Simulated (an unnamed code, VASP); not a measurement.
# CsPbBr3: VASP beside the unnamed code, part 2 of 2

Wanted: the spread between two codes on one cell, functional and k mesh. The cell is taken from a series of runs on this material, whose earlier steps may have relaxed, scaled, displaced or heated it; both programs get it as it stands.

VASP 6.6.1 and the unnamed code.

So far. Step 2 (VASP: G0W0 gap, HSE06 form with 90 % exact exchange …): The k-mesh is coarse for exact exchange; levels may shift by about 0.1 eV on a finer one. The PAW data sets were made with PBE, which is usual practice but a small mismatch for other functionals.

## (3) the unnamed code: G0W0 gap, HSE06 form with 90 % exact exchange, screening 0.2078 1/A

Level of this step: the unnamed code beside VASP: G0W0 on Kohn-Sham DFT, plane waves, HSE06 form with 90 % exact exchange, screening 0.2078 1/A (unnamed code).

The unnamed code runs on its PAW soft_1 files.

The same cell, functional and mesh now go to the unnamed code, which takes its cutoff from its data sets.

input.yaml

```yaml
crystal:
  lattice:
    - [5.87, 0.0, 0.0]
    - [0.0, 5.87, 0.0]
    - [0.0, 0.0, 5.87]
  atoms:
    - { symbol: Cs, position: [0.0, 0.0, 0.0] }
    - { symbol: Pb, position: [0.5, 0.5, 0.5] }
    - { symbol: Br, position: [0.0, 0.5, 0.5] }
    - { symbol: Br, position: [0.5, 0.0, 0.5] }
    - { symbol: Br, position: [0.5, 0.5, 0.0] }
kpoints:
  mp_grid: { grid: [2, 2, 2] }
hamiltonian:
  xc:
    exchange: pbe
    correlation: pbe
    exx: { coeff: 0.9, omega: 0.2078 }
  pseudopotentials: { kind: paw, paw: { folder: soft_1 } }
scf:
  occupations: { method: fixed }
gw:
  n_empty_bands: 843
  ecut_chi: 150.0
  qp_bands: [v2, c2]
  qp_kpoints: band_edges
  screening: { model: contour_deformation }
```

The run is started by

```bash
$ dft run input.yaml --threads 3 --pin off --max-ram 92160MiB --backend cuda --events-out ev --progress --plain --runs-dir out --devices 1 --max-vram 13GiB
```

Numbers of over 12 decimals in the logs are rounded to 6 here.

The program printed:

```text
exact exchange: scf.exx.singularity resolves to wigner_seitz, which cuts the screened interaction at the faces of the exchange supercell's Wigner-Seitz cell, so that each pair interacts once, at the shortest of its separations (the periodic images that this leaves out come, for a point-like exchange hole, to about 0.004 eV on a filled level). The cut falls within the interaction's reach, and what an exchange supercel [...]
GPUs: using 1 of 1 available (devices: 1).
Engine: dft, x86_64-unknown-linux-gnu
Pseudopotentials: kind: paw
Pseudopotential: Cs, paw, valence charge 9, recommended cutoff 420 eV (normal), soft_1/Cs.paw
Pseudopotential: Pb, paw, valence charge 14, recommended cutoff 420 eV (normal), soft_1/Pb.paw
Pseudopotential: Br, paw, valence charge 7, recommended cutoff 420 eV (normal), soft_1/Br.paw
Functional definition: unnamed
  parameter a_1 = 0.9
  parameter omega_1 = 0.2078/angstrom
  exchange = pbe_x + (-a_1)*pbe_x_sr(omega_1) + a_1*exact_x_sr(omega_1)
  correlation = pbe_c
davidson cushion auto → on  (no smearing: the cushion is to keep the highest requested band from converging to the state above it; pin scf.eigensolver.cushion to override)
concurrent solve slots: 2 of 3 are kept, ahead of what memory takes: no pass of the eigensolver takes more rounds on 2
device memory: the entry about to start is reckoned to put 1.3 GiB on a device that reports 56.3 GiB free (of which the cap on the GPU budget leaves the run 13.0 GiB)
GPU FFT provider: cuFFT
GPU libraries: cuBLAS 13.8.2, cuFFT 12.4.0, cuSOLVER 12.3.4
Crystal: 5 atoms, lattice volume = 202.262 Å³
Basis set: ecut = 420 eV, 3911 PW (Γ)
Bands: 27, of which v1, the nominal top of the filled ones, is band 22 counted from 1 (21 counted from 0)
Symmetry: 48 space group operations
Space group: Pm-3m (ITA 221), of the structure as read, at distance tolerance 5.9e-5 Å
k-points: 4 of 8
Non-local potential: Cs, projectors of the file, l = 0: 3, l = 1: 2, l = 2: 2, l = 3: 2
Non-local potential: Pb, projectors of the file, l = 0: 2, l = 1: 2, l = 2: 2, l = 3: 1
Non-local potential: Br, projectors of the file, l = 0: 2, l = 1: 2, l = 2: 2
PAW form: soft (Blöchl's): semilocal exchange-correlation on the pseudo side does not see the compensation charge
PAW frozen core: Cs, regenerated for the run's functional, and the local potential with it (the file was generated under x = pbe(κ = 0.804, μ = 0.219515), c = pbe(β = 0.066725))
PAW frozen core: Pb, regenerated for the run's functional, and the local potential with it (the file was generated under x = pbe(κ = 0.804, μ = 0.219515), c = pbe(β = 0.066725))
PAW frozen core: Br, regenerated for the run's functional, and the local potential with it (the file was generated under x = pbe(κ = 0.804, μ = 0.219515), c = pbe(β = 0.066725))
PAW one-centre angular grid: Cs, 194 points (default); XC on 96 Gauss nodes
PAW one-centre angular grid: Pb, 590 points (default); XC on 64 Gauss nodes
PAW one-centre angular grid: Br, 110 points (default); XC on 64 Gauss nodes
Initial density: superposition of atomic densities (chi_scale 0.1, normalization cell, long waves kept (reshape's long-wave potential 0.00 eV rms))
Initial wavefunctions: pseudopotential atomic-orbital guess
GPU buffer pool allocated for 64000 grid points (all kernels)
GPU transforms: local potential and band sums: pruned to the plane-wave sphere, on 40×40×40
Functional: x = pbe(κ = 0.804, μ = 0.219515), c = pbe(β = 0.066725), warm-up for x = pbe(κ = 0.804, μ = 0.219515) + 0.9 (exact − pbe) at short range (hse, ω = 0.2078 Å⁻¹), c = pbe(β = 0.066725)
SCF iter   1: F=—  HF=-25936.041415 eV  |F-HF|=—  |Δ(HF+E_count)|=         —  Δρ=1.93e-2  dr2=1.97e0  ethr=1.00e-1  ⟨swp⟩=5.8  Hψ=314  notcnv=0
preconditioner: auto → none  [insulator: Δε(μ)=1.354 eV  Ē_g=12.596 eV  n_scr=26 (ndim 8)  ℏωp=16.9 eV  f_vac=0.010]
iter 2 solved again at ethr=3.79e-4 eV; its pass at ethr=4.48e-3 eV (dr2=1.67e-1 eV) is discarded
[...]
preconditioner: auto → none  [insulator: Δε(μ)=4.067 eV  Ē_g=12.840 eV  n_scr=26 (ndim 8)  ℏωp=13.3 eV  f_vac=0.045]
SCF iter   2: F=—  HF=-25987.192046 eV  |F-HF|=—  |Δ(HF+E_count)|=   8.39e-2  Δρ=3.62e-3  dr2=7.73e-2  ethr=7.29e-7  ⟨swp⟩=6.0  Hψ=460  notcnv=0
SCF iter   3: F=—  HF=-25987.422737 eV  |F-HF|=—  |Δ(HF+E_count)|=   2.31e-1  Δρ=2.89e-3  dr2=2.23e-2  ethr=7.29e-7  ⟨swp⟩=7.2  Hψ=524  notcnv=0  defer=1
SCF iter   4: F=—  HF=-25987.432528 eV  |F-HF|=—  |Δ(HF+E_count)|=   9.79e-3  Δρ=9.37e-4  dr2=2.75e-3  ethr=7.29e-7  ⟨swp⟩=5.2  Hψ=423  notcnv=0
SCF iter   5: F=-25987.432311 eV  HF=-25987.432402 eV  |F-HF|=9.12e-5  |Δ(HF+E_count)|=   1.26e-4  Δρ=2.60e-4  dr2=1.87e-4  ethr=7.29e-7  ⟨swp⟩=4.5  Hψ=378  notcnv=0
SCF 2 stopped early in 5 iterations: F = -25987.432311 eV  dr2 = 1.87e-4
  greatest PAW one-centre occupation: 0.984 electrons in one spin orbital (limit 2), on the Pb atom at site 1 (counted from 0), in its partial waves of l = 2
hybrid outer 1: dexx = +3.666e-1 eV, tail = 4.62e-3 eV
GPU FFT provider: cuFFT
GPU libraries: cuBLAS 13.8.2, cuFFT 12.4.0, cuSOLVER 12.3.4
GPU buffer pool allocated for 64000 grid points (all kernels)
GPU transforms: local potential and band sums: pruned to the plane-wave sphere, on 40×40×40
[...]
SCF iter   5: F=-25987.440292 eV  HF=-25987.440292 eV  |F-HF|=6.13e-8  |Δ(HF+E_count)|=   8.13e-7  Δρ=5.51e-6  dr2=8.13e-8  ethr=1.40e-10  ⟨swp⟩=4.0  Hψ=581  notcnv=0  defer=1
SCF 3 converged in 5 iterations: F = -25987.440292 eV  dr2 = 8.13e-8
hybrid outer 2: dexx = +1.976e-4 eV, tail = 2.01e-5 eV, Δε = 3.03e-2 eV (about 2.46e-3 eV left of the loop's levels)
GPU FFT provider: cuFFT
GPU libraries: cuBLAS 13.8.2, cuFFT 12.4.0, cuSOLVER 12.3.4
GPU buffer pool allocated for 64000 grid points (all kernels)
GPU transforms: local potential and band sums: pruned to the plane-wave sphere, on 40×40×40
Exchange kernel: α = 0.9000, screened, ω = 0.2078 Å⁻¹, Wigner–Seitz truncation, v(0) = 972.6594 eV·Å³, q-mesh 2×2×2, nearest image of the exchange supercell L = 11.74 Å, pair-density grid 30×30×30, without the augmentation charges, whose exchange is taken in its separable form by FFT convolution over the k-point mesh (sized by the pseudopotential files, 40×40×40 at the most), smooth part of the exact exchange by density-matrix convolution in up to 1.46 GiB of GPU memory as planned if the GPU has room (build and FFT work areas not counted)
Frozen-core exchange: fock
SCF iter   1: F=—  HF=-25987.440313 eV  |F-HF|=—  |Δ(HF+E_count)|=         —  Δρ=2.77e-5  dr2=1.05e-6  ethr=2.29e-7  ⟨swp⟩=4.0  Hψ=260  notcnv=0
preconditioner: auto → none  [insulator: Δε(μ)=4.277 eV  Ē_g=12.931 eV  n_scr=26 (ndim 8)  ℏωp=13.3 eV  f_vac=0.074]
SCF iter   2: F=—  HF=-25987.440314 eV  |F-HF|=—  |Δ(HF+E_count)|=   7.89e-7  Δρ=1.40e-5  dr2=2.59e-7  ethr=1.96e-9  ⟨swp⟩=5.0  Hψ=354  notcnv=0  defer=1
SCF iter   3: F=-25987.440314 eV  HF=-25987.440314 eV  |F-HF|=2.88e-8  |Δ(HF+E_count)|=   2.39e-8  Δρ=3.43e-6  dr2=3.36e-8  ethr=4.94e-10  ⟨swp⟩=4.8  Hψ=326  notcnv=0  defer=1
SCF 4 converged in 3 iterations: F = -25987.440314 eV  dr2 = 3.36e-8
hybrid outer 3: dexx = +1.380e-6 eV, tail = 1.74e-7 eV, Δε = 1.05e-3 eV (about 1.25e-4 eV left of the loop's levels)
device memory: the entry about to start is reckoned to put 5.1 GiB on a device that reports 55.9 GiB free (of which the cap on the GPU budget leaves the run 13.0 GiB)
NSCF: frozen V_eff on 4 k-points
Exchange-term sweep: 0 of 4 (spin, k) points
Exchange-term sweep: 1 of 4 (spin, k) points
Exchange-term sweep: 2 of 4 (spin, k) points
Exchange-term sweep: 3 of 4 (spin, k) points
Exchange-term sweep: 4 of 4 (spin, k) points
G₀W₀ screening: q 1/4
[... further progress lines ...]
hybrid SCF converged: 3 outer / 13 inner (+5 warm-up), last move |dexx| = 1.38e-6 eV, tail = 1.74e-7 eV
Stability not checked: this state was not tested for a lower state beside it, because the functional holds exact exchange (a hybrid, or Hartree-Fock), whose exchange loop this test does not read (fock_operator; see scf.lower_state_search)
Free energy (F): -25987.440314 eV
Frozen-core exchange: fock
Harris-Foulkes:  -25987.440314 eV  (|F-HF|=2.88e-8)
Internal energy: -25987.440314 eV  (E = F + TS)
E sigma→0 (E₀):  -25987.440314 eV
Fermi energy:    2.150764 eV
--- Per-component energies (eV) ---
  E_band       = -457.830717
  E_kinetic    = 830.158979
  E_local      = -2548.452320  (includes V_loc(G=0)·N_el)
  E_nonlocal   = 481.001680
  E_hartree    = 949.930658
  E_xc         = -260.785445
  E_vxc        = -173.252139  (∫ρ·V_xc dr)
  E_exx        = -316.624037  (= α·E_x^exact, valence–valence)
  E_paw        = -22846.413951  (= ΣΔE_a)
  E_vpaw       = -313.903720  (= ΣTr[D̂ρ^β])
  E_aug_tail   = -0.000013  (compensation charges beyond the density's cutoff)
  E_ewald      = -2272.745672
  E_core_change = -3.510192  (= ΣΔE_core)
  E_smearing   = -0.000000  (= −TS)
  E_closure    = -0.000000  (closes the sum)
  Σ components = -25987.440314   (vs F -25987.440314, Δ=0.00e0)
--- Band table (eV) ---
  k-point 0: bands = [... 18 lower, -1.4922, -1.2880, -1.2880, -1.2880, 7.9600, 9.0321]
  k-point 1: bands = [... 18 lower, -1.6036, -1.4315, -1.4315, -0.0521, 7.6654, 9.5429]
  k-point 2: bands = [... 18 lower, -1.7372, -1.5697, -0.8773, 1.1045, 7.0668, 7.0668]
  k-point 3: bands = [... 18 lower, -0.8677, -0.8677, -0.8677, 2.1508, 6.4281, 6.4281]
  guard bands above this table: 3 of the run's 27 bands. The solve was not asked for them (output.publish_guard_bands: true or output.eigenvalues: true publishes all)
--- G₀W₀: contour deformation, 6 samples at zero and on the imaginary axis and 1 off it, 8 q-points, 843 empty bands' worth ---
  eigenvalues of the whole cell's RPA ε∞ on this k-mesh (on a slab, of 1 + 4πα/V) = 3.2852, 3.2852, 3.2852; static W/v taken at q = 0 is 0.304400
  bands read: the sum over 865 bands ends inside a degenerate multiplet in 1 slot, whose members it reads at an even weight; the widest, k=1: bands 865 to 866 (counted from 1) at 1/2 each
  gw.qp_kpoints: band_edges: 4 of 4 stored k-points solved, in 1 pass; an edge of the gap read off the rows below is read off those points alone
    ik  band        ε_KS         Σx   Σc(E_QP)       V_xc       Z   E_QP_lin       E_QP  E_QP is
     0    21     -1.2880   -19.3826     1.5763   -18.7567  0.8319    -0.3458    -0.3376  root
     0    22     -1.2880   -19.3826     1.5763   -18.7567  0.8319    -0.3458    -0.3376  root
     0    23      7.9600    -3.3260    -2.9082    -5.9787  0.8744     7.7051     7.7045  root
     0    24      9.0321    -2.8553    -2.8254    -5.4835  0.8750     8.8352     8.8349  root
     1    21     -1.4315   -19.1354     1.5985   -18.4844  0.8315    -0.4923    -0.4840  root
     1    22     -0.0521   -19.8838     1.0484   -19.4222  0.8399     0.5318     0.5347  root
     1    23      7.6654    -8.0826    -3.2493   -11.2141  0.8523     7.5477     7.5475  root
     1    24      9.5429    -3.8959    -2.9501    -6.5962  0.8704     9.2936     9.2930  root
     2    21     -0.8773   -19.5714     1.5555   -18.9413  0.8337     0.0405     0.0481  root
     2    22      1.1045   -19.7860     0.7586   -19.3817  0.8451     1.4578     1.4589  root
     2    23      7.0668    -7.6034    -3.1794   -10.6962  0.8552     6.9804     6.9803  root
     2    24      7.0668    -7.6034    -3.1794   -10.6962  0.8552     6.9804     6.9803  root
     3    21     -0.8677   -19.5956     1.5565   -18.9658  0.8336     0.0514     0.0590  root
     3    22      2.1508   -19.8263     0.5357   -19.4668  0.8488     2.3267     2.3270  root
     3    23      6.4281    -6.9764    -3.1138   -10.0238  0.8585     6.3617     6.3617  root
     3    24      6.4281    -6.9764    -3.1138   -10.0238  0.8585     6.3617     6.3617  root
```

Elapsed: 48 s, on 1 × NVIDIA H100 80GB HBM3 (shared by up to 6 runs) with 3 threads of AMD EPYC 7R13 (Zen 3), shared host; peak memory 2 GiB.

The column dr2 measures how far the density is from self-consistency, as an energy; F and HF (Harris–Foulkes) agree once it is small.

## (4) Differences

Known differences besides the potentials themselves: exact exchange at q = 0 is treated differently, which shows on coarse meshes; VASP keeps PBE cores, the unnamed code makes them for the functional; fixed occupations in the unnamed code, narrow Gaussian smearing in VASP; the data sets hold 44 valence electrons in the unnamed code (on its PAW soft_1 files) and 46 in VASP; the cutoff is 420 eV in the unnamed code and 300 eV in VASP; the unnamed code integrates over frequency by contour deformation, VASP on a grid of NOMEGA points; the unnamed code's G0W0 levels solve the quasiparticle equation, VASP's are linearised. Total energies have different zeros and are not compared.

Compared:

```tsv
quantity	unnamed code	VASP	difference
G0W0 gap on the mesh (eV)	4.03	3.55	+0.48
Kohn-Sham gap under it (eV)	4.28	2.24	+2.04
```

VASP's log warns that its frequency grid doesn't suit quasiparticle energies on this mesh.

## (5) Summary of results

| Property | Result |
| --- | --- |
| difference in G0W0 gap on the mesh (G0W0 gap, HSE06 form with 90 % exact exchange, screening 0.2078 1/A) | 0.48 eV |

In words: The difference in G0W0 gap on the mesh is 0.48 eV (G0W0 gap, HSE06 form with 90 % exact exchange, screening 0.2078 1/A). The data sets hold unlike numbers of valence electrons (44 in the unnamed code and 46 in VASP), so part of the differences may come from the potentials. What causes the difference of the G0W0 gap, HSE06 form with 90 % exact exchange, screening 0.2078 1/A pair stays open here. How closely two codes agree says nothing of how well the functional describes the real material.

## Correction: the share of exact exchange, and the frequency grid

The main run discussed here is from an earlier part, so its input isn't shown above.

The two programs did not start from the same functional. The comparison was meant to have 90 % exact exchange, as the headings say and as the unnamed code was given, but the INCAR of VASP's G0W0 run has AEXX = 0.25. That is a valid input, so VASP had no reason to object, and the first comparison says nothing about the programs. The ground state, the empty bands and the GW step all have to be run again with the right share.

The frequency grid needs mending too. The log has this warning:

```text
 -----------------------------------------------------------------------------
|                                                                             |
|           W    W    AA    RRRRR   N    N  II  N    N   GGGG   !!!           |
|           W    W   A  A   R    R  NN   N  II  NN   N  G    G  !!!           |
|           W    W  A    A  R    R  N N  N  II  N N  N  G       !!!           |
|           W WW W  AAAAAA  RRRRR   N  N N  II  N  N N  G  GGG   !            |
|           WW  WW  A    A  R   R   N   NN  II  N   NN  G    G                |
|           W    W  A    A  R    R  N    N  II  N    N   GGGG   !!!           |
|                                                                             |
|     Automatic setting of frequency mesh for GW failed. Frequency mesh       |
|     properly not suitable for determining QP energies. Consider             |
|     increasing number of kpoints.                                           |
|                                                                             |
 -----------------------------------------------------------------------------
```

NOMEGA = 64 has to cover frequencies up to 323 eV, and near 10 eV its points are 1.52 eV apart. Its first step, 1.59 eV, is too large beside a starting gap of 2.24 eV. The warning suggests more k points, but the grid itself can be refined on the same mesh. A coarse grid also brings a wide broadening, because the default CSHIFT goes as OMEGAMAX/NOMEGA, and that shifts the quasiparticle levels.

The cure is more frequencies, with the end of the grid's dense part (OMEGAMAX) set by hand. CSHIFT is fixed as well, or the broadening would change with every grid. After a fresh ground state and empty bands, the GW step runs with these changes:

```diff
-AEXX = 0.25
+AEXX = 0.9
-HFSCREEN = 0.2
+HFSCREEN = 0.2078
-NBANDS = 866
+NBANDS = 867
-NOMEGA = 64
+NOMEGA = 384
+MAXMEM = 1400
+OMEGAMAX = 30
+CSHIFT = 0.2
```

MAXMEM only caps each rank's memory. NBANDS is rounded up to a multiple of the ranks. Started by `mpirun -np 17 vasp_std`, it gives these band edges in OUTCAR:

```text
 k-point   4 :       0.5000    0.5000    0.5000
  band No.  KS-energies  QP-energies   sigma(KS)   V_xc(KS)     V^pw_x(r,r')   Z            occupation Imag(sigma)
    ...
     23      -0.7626      -0.5936     -15.2312     -15.4314     -15.8511       0.8443       2.0000       0.0124
     24       3.6057       3.5049      -8.1174      -7.9997      -5.0222       0.8564       0.0000      -0.0277
```

One finer run alone wouldn't show convergence, so it is part of a series:

| run | NOMEGA | OMEGAMAX (eV) | CSHIFT (eV) | spacing near 10 eV (eV) | grid warning | gap (eV) |
| --- | --- | --- | --- | --- | --- | --- |
| first run | 64 | default | default | 1.52 | yes | 3.551 |
| with AEXX mended | 64 | default | default | 1.77 | no | 4.436 |
| test | 192 | 30 | 0.4 | 0.31 | no | 4.104 |
| test | 192 | 30 | 0.2 | 0.31 | no | 4.102 |
| rerun | 384 | 30 | 0.2 | 0.15 | no | 4.099 |

Doubling the grid from 192 to 384 points moves the gap by 3 meV, and the warning is gone. Halving the broadening from 0.4 to 0.2 eV moves it by 3 meV. The rerun is thus converged in the frequency integration to about 0.02 eV. The first run was on 1 × NVIDIA H100 80GB HBM3 (shared with other runs) with 1 MPI rank × 4 threads of AMD EPYC 7R13 (Zen 3), shared host. The new runs used another build of VASP 6.6.1, on 17 MPI ranks of AMD EPYC (Zen 3) in a virtual machine, shared host.

The quasiparticle gap on this mesh is 4.10 eV, not 3.55 eV: the first set-up put it 0.55 eV (13 %) too low. Convergence in the bands, the response cutoff and the k mesh is a separate matter, which this test doesn't settle.

Beside the unnamed code, whose run is unchanged:

| quantity (eV) | unnamed code | VASP, first | VASP, rerun | difference, first | difference, rerun |
| --- | --- | --- | --- | --- | --- |
| G0W0 gap | 4.03 | 3.55 | 4.10 | +0.48 | -0.06 |
| starting gap | 4.28 | 2.24 | 4.37 | +2.04 | -0.09 |

The two programs' G0W0 gaps were 0.48 eV apart, and now are 0.06 eV apart. Most of the first difference came from VASP's set-up.

[Lines on the potential files, build, host, timing and source positions are cut from VASP's logs without a mark.]

[Logs are printed without paths, hosts, clocks, repeated set-up lines and the standing remarks that a program may print on its own settings, such as how far it seeks lower states.]

[Hosts, paths, dates, database ids (printed as entryN), source tags and the programs' standing remarks are cut or masked in the printed files.]

[VASP runs that did not converge can be left out without a line of their own.]
